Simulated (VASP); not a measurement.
# ZrMo14 (a cell with a defect) in VASP: single point with PBE

Aim: the single point of ZrMo14 (a cell with a defect) with PBE.

Everything below comes from runs of VASP 6.6.1. Logs are shortened: lines on timing, memory, paths and dates and some standing lists are left out, and cuts for length are marked.

### 1 The cell of the first run

The cell holds a defect, 15 atoms: a = 6.560 Å, b = 6.560 Å, c = 6.560 Å, α = 90.00°, β = 90.00°, γ = 90.00°.

### 2 Single point, PBE

INCAR reads:

```
  ALGO = Normal
  EDIFF = 1E-6
  ENCUT = 400
  GGA = PE
  GGA_COMPAT = False
  ISIF = 2
  ISMEAR = -1
  LASPH = True
  LCHARG = True
  LELF = True
  LREAL = False
  LVHAR = True
  LWAVE = False
  NBANDS = 117
  NELM = 120
  PREC = Accurate
  SIGMA = 1.0
```

KPOINTS reads:

```
k-points
0
Gamma
  3 3 3
```

POSCAR reads:

```
ZrMo14
1.0
    6.5604956600      0.0000000000      0.0000000000
    0.0000000000      6.5604956600      0.0000000000
    0.0000000000      0.0000000000      6.5604956600
Mo Zr
14 1
Direct
    0.0011468646      0.0003287861      0.0009026757
    0.0025081946      0.0017379784      0.4986830522
    0.2480359845      0.2472293382      0.7609457057
    0.0022922049      0.4983571622      0.0020608199
    0.2479268464      0.7602247236      0.2475939448
   -0.0174499010      0.5061838575      0.5067874704
    0.2519085578      0.7399916487      0.7404753012
    0.4989880597      0.0016152743      0.0021359667
    0.7611411178      0.2471804089      0.2476873828
    0.5067034828     -0.0180795791      0.5066345856
    0.7406417521      0.2512723254      0.7404310972
    0.5070136728      0.5063419248     -0.0176823530
    0.7406827551      0.7400004895      0.2517279312
    0.7506220955      0.7499916554      0.7502949861
    0.3182855547      0.3178214129      0.3180238366
```

Potentials or basis: VASP PAW PBE potentials, release 64 (Mo_sv, Zr_sv).

The run is started by

```sh
$ cat potpaw_PBE.64/Mo_sv/POTCAR potpaw_PBE.64/Zr_sv/POTCAR > POTCAR
$ mpirun -np 1 vasp_std > vasp.out
```

OUTCAR:

```text
EDIFF = 1E-6
   ENCUT = 400
   GGA = PE
   ISIF = 2
   ISMEAR = -1
   LASPH = True
   LREAL = False
   NELM = 120
   PREC = Accurate

 ion  position               nearest neighbor table
   1  0.001  0.000  0.001-   5 2.78   9 2.78   3 2.78  14 2.85   7 2.92  13 2.92  11 2.92   2 3.27
                             8 3.27   4 3.27   4 3.29   8 3.29   2 3.29  15 3.60
   2  0.003  0.002  0.499-   9 2.79   5 2.80   7 2.85  11 2.85   3 2.85  14 2.86  13 2.92  15 3.16
                             6 3.25  10 3.26   1 3.27   1 3.29  10 3.31   6 3.31
   3  0.248  0.247  0.761-   1 2.78   8 2.79   4 2.80  12 2.81   2 2.85  10 2.95   6 2.95  15 2.98
                            11 3.23   7 3.24   7 3.33  11 3.33
   4  0.002  0.498  0.002-   9 2.80   3 2.80   7 2.85  13 2.85   5 2.85  14 2.86  11 2.92  15 3.16
                             6 3.25  12 3.25   1 3.27   1 3.29  12 3.31   6 3.31
   5  0.248  0.760  0.248-   1 2.78   8 2.80   2 2.80  10 2.81   4 2.85  12 2.95   6 2.95  15 2.97
                            13 3.24   7 3.24   7 3.33  13 3.33
   6  0.983  0.506  0.507-  14 2.73  11 2.77  13 2.77   7 2.80   9 2.81  15 2.81   3 2.95   5 2.95
                             4 3.25   2 3.25   2 3.31   4 3.31
   7  0.252  0.740  0.740-  10 2.77  12 2.77   6 2.80   4 2.85   2 2.85   8 2.92   1 2.92   3 3.24
                             5 3.24  14 3.27  14 3.29   5 3.33   3 3.33
   8  0.499  0.002  0.002-   3 2.79   5 2.80  13 2.85  11 2.85   9 2.85  14 2.86   7 2.92  15 3.16
                            12 3.25  10 3.25   1 3.27   1 3.29  10 3.31  12 3.31
   9  0.761  0.247  0.248-   1 2.78   2 2.79   4 2.80   6 2.81   8 2.85  10 2.95  12 2.95  15 2.98
                            11 3.24  13 3.24  13 3.33  11 3.33
  10  0.507  0.982  0.507-  14 2.73   7 2.77  13 2.77  11 2.80   5 2.81  15 2.81   3 2.95   9 2.95
                             8 3.25   2 3.26   2 3.31   8 3.31
  11  0.741  0.251  0.740-   6 2.77  12 2.77  10 2.80   8 2.85   2 2.85   4 2.92   1 2.92   3 3.23
                             9 3.24  14 3.27  14 3.29   9 3.33   3 3.33
  12  0.507  0.506  0.982-  14 2.73  11 2.77   7 2.77  13 2.80   3 2.81  15 2.81   5 2.95   9 2.95
                             8 3.25   4 3.25   4 3.31   8 3.31
  13  0.741  0.740  0.252-   6 2.77  10 2.77  12 2.80   8 2.85   4 2.85   2 2.92   1 2.92   5 3.24
                             9 3.24  14 3.27  14 3.29   9 3.33   5 3.33
  14  0.751  0.750  0.750-   6 2.73  12 2.73  10 2.73   1 2.85   4 2.86   8 2.86   2 2.86  13 3.27
                             7 3.27  11 3.27  11 3.29   7 3.29  13 3.29
  15  0.318  0.318  0.318-   6 2.81  12 2.81  10 2.81   5 2.97   9 2.98   3 2.98   2 3.16   4 3.16
                             8 3.16   1 3.60

  LATTYP: Found a simple cubic cell.
 ALAT       =     6.5604956600

  Lattice vectors:

 A1 = (   6.5604956600,   0.0000000000,   0.0000000000)
 A2 = (   0.0000000000,   6.5604956600,   0.0000000000)
 A3 = (   0.0000000000,   0.0000000000,   6.5604956600)

[... 163 lines left out ...]
  Fermi-wavevector in a.u.,A,eV,Ry     =   1.478516  2.793990 29.742456  2.186009
  Thomas-Fermi vector in A             =   2.592787
   LORBIT       =      0    0 simple, 1 ext, 2 COOP (PROOUT), +10 PAW based schemes
   GGA     = PE    functional components
   LHFCALC =     F    Hartree Fock is set to
   AEXX    =    0.0000 exact exchange contribution
   IVDW    =     0    specifies the selected vdW correction
   LEPSILON=     F    determine dielectric tensor
   LRPA    =     F    only Hartree local field effects (RPA)
 non-spin polarized calculation
  energy-cutoff  :      400.00
  volume of cell :      282.36
 maximum number of plane-waves:      5146
 NGX is ok and might be reduce to    48
   NGX = 21   NGY = 21   NGZ = 21

 number of electron     207.9999988 magnetization

 Free energy of the ion-electron system (eV)
  ---------------------------------------------------
  ext. energy  EPLUGINS =         0.00000000
  ---------------------------------------------------
  free energy    TOTEN  =      -180.03845745 eV

  energy without entropy =     -137.27361769  energy(sigma->0) =     -158.65603757

 E-fermi :  10.1868     XC(G=0): -12.2608

 val. band max:       10.1338216415   @ k =  -0.3333   0.0000   0.3333
 cond. band min:      10.2017148588   @ k =   0.0000   0.0000   0.3333
 fundamental gap:      0.0678932173
 Fermi energy:        10.1867633990

 k-point     1 :       0.0000    0.0000    0.0000
  band No.  band energies     occupation
      1     -51.0460      2.00000
      2     -50.9588      2.00000
      3     -50.9410      2.00000
      4     -50.9174      2.00000
      5     -50.9164      2.00000
      6     -50.9075      2.00000
[... 1655 lines left out ...]
    115      11.3023      0.49369
    116      11.3780      0.46607
 [bands above 116 left out]

------------------------ aborting loop because EDIFF is reached ----------------------------------------

  FORCE on cell =-STRESS in cart. coord.  units (eV):
  Direction    XX          YY          ZZ          XY          YZ          ZX
  --------------------------------------------------------------------------------------
  -------------------------------------------------------------------------------------
  Total      -15.2279434    -15.3309392    -15.4019446     -2.0666169     -2.0962389     -2.1187044
  in kB      -86.4055978    -86.9900111    -87.3929060    -11.7262891    -11.8943690    -12.0218415
  external PRESSURE =     -86.9295050 kB  Pullay stress =       0.0000000 kB

 VOLUME and BASIS-vectors are now :
 -----------------------------------------------------------------------------
  energy-cutoff  :      400.00
  volume of cell :      282.36
      direct lattice vectors                 reciprocal lattice vectors
     6.560495660  0.000000000  0.000000000     0.152427507  0.000000000  0.000000000
     0.000000000  6.560495660  0.000000000     0.000000000  0.152427507  0.000000000
     0.000000000  0.000000000  6.560495660     0.000000000  0.000000000  0.152427507

 POSITION                                       TOTAL-FORCE (eV/Angst)
 -----------------------------------------------------------------------------------
      0.00752      0.00216      0.00592         0.051751      0.057456      0.054726
      0.01645      0.01140      3.27161        -0.039082     -0.039615     -0.013860
      1.62724      1.62195      4.99218         0.123508      0.126905      0.050316
      0.01504      3.26947      0.01352        -0.039908     -0.015802     -0.039093
      1.62652      4.98745      1.62434         0.123903      0.058915      0.129088
      6.44602      3.32082      3.32478        -0.105109      0.038005      0.033677
      1.65265      4.85471      4.85788         0.065003     -0.022783     -0.024235
      3.27361      0.01060      0.01401        -0.011893     -0.037104     -0.036421
      4.99346      1.62163      1.62495         0.048195      0.123576      0.126097
      3.32423      6.44188      3.32377         0.038248     -0.101453      0.032368
      4.85898      1.64847      4.85759        -0.021049      0.058201     -0.023166
      3.32626      3.32185      6.44449         0.038170      0.035262     -0.103998
      4.85925      4.85477      1.65146        -0.020485     -0.020099      0.068421
      4.92445      4.92032      4.92231         0.003884      0.006544      0.005804
      2.08811      2.08507      2.08639        -0.255136     -0.268008     -0.259723
 -----------------------------------------------------------------------------------
    total drift:                               -0.000890     -0.001782     -0.000685

  FREE ENERGIE OF THE ION-ELECTRON SYSTEM (eV)
  ---------------------------------------------------
  free  energy   TOTEN  =      -180.0384574481 eV

  energy  without entropy=     -137.2736176924  energy(sigma->0) =     -158.65603757
```

OSZICAR:

```text
N       E                     dE             d eps       ncg     rms          rms(c)
DAV:   1     0.232579765241E+04    0.23258E+04   -0.11360E+05  3468   0.152E+03
DAV:   2    -0.551632674235E+02   -0.23810E+04   -0.23326E+04  3466   0.525E+02
DAV:   3    -0.178560686258E+03   -0.12340E+03   -0.11942E+03  4712   0.950E+01
[... lines left out ...]
DAV:  69    -0.180038450405E+03   -0.15838E-05   -0.11218E-05  1788   0.102E-03    0.755E-02
DAV:  70    -0.180038452151E+03   -0.17460E-05   -0.99707E-06  1788   0.109E-03    0.760E-02
DAV:  71    -0.180038460288E+03   -0.81362E-05   -0.12338E-05  2704   0.688E-03    0.818E-02
DAV:  72    -0.180038458019E+03    0.22691E-05   -0.89886E-06  1839   0.464E-03    0.802E-02
DAV:  73    -0.180038457448E+03    0.57043E-06   -0.81796E-06  1852   0.319E-03
   1 F= -.18003846E+03 E0= -.15865604E+03  d E =-.427648E+02
```

Run time: 50 min. Hardware: 1 thread of Intel Xeon 8259CL, shared host; peak memory 0.46 GiB.

Results:

```yaml
Free_energy: -180.0385 eV
Pressure: -8.7 GPa
Largest_force: 0.452 eV/Å
Band_gap_on_the_k_mesh: zero (bands 104 and 105 overlap by 0.72 eV)
```

Forces on the atoms (eV/Å):
```
Mo   0.052  0.057  0.055
Mo  -0.039 -0.040 -0.014
Mo   0.124  0.127  0.050
Mo  -0.040 -0.016 -0.039
Mo   0.124  0.059  0.129
Mo  -0.105  0.038  0.034
Mo   0.065 -0.023 -0.024
Mo  -0.012 -0.037 -0.036
Mo   0.048  0.124  0.126
Mo   0.038 -0.101  0.032
Mo  -0.021  0.058 -0.023
Mo   0.038  0.035 -0.104
Mo  -0.020 -0.020  0.068
Mo   0.004  0.007  0.006
Zr  -0.255 -0.268 -0.260
```

Caveat: the highest band isn't always empty, so the run may have too few bands; so wide a smearing shifts energies and pressures.

The gap in the log of VASP goes by the Fermi energy; the results here count the filled bands.

Follow-up:

There is a warning in the output of the VASP run above:

```
Your highest band is occupied at some k-points! Unless you are
performing a calculation for an insulator or semiconductor, without
unoccupied bands, you have included TOO FEW BANDS!! Please increase
the parameter NBANDS in file INCAR to ensure that the highest band
is unoccupied at all k-points. It is always recommended to include
a few unoccupied bands to accelerate the convergence of
molecular-dynamics runs (even for insulators or semiconductors),
since the presence of unoccupied bands improves wavefunction
prediction and helps to suppress 'band-crossings'.
```

With 117 bands the highest one wasn't always empty. A run without an empty band can't tell whether further states should be occupied, and if they should, its results are off.

So the calculation was run again with this line in the INCAR, and nothing else changed:

```
NBANDS = 164
```

The warning no longer appears.

|  | first run | second run |
| --- | --- | --- |
| energy per atom, σ → 0 (eV) | -10.5771 | -10.3634 |
| pressure (GPa) | -8.69 | -0.31 |
| largest force on an atom (eV/Å) | 0.452 | 0.581 |

With the change the energy per atom rises by 0.2137 eV and the pressure rises by 8.38 GPa. As far as this setting goes, the second run's values are the better ones. The other settings and the input cell are as before, and weren't tested.

Both runs used VASP 6.6.1, the later one in a build with local bug fixes that don't change this comparison. The second took 7.4 min on one core of an Intel Xeon 6975P-C, on a shared host.
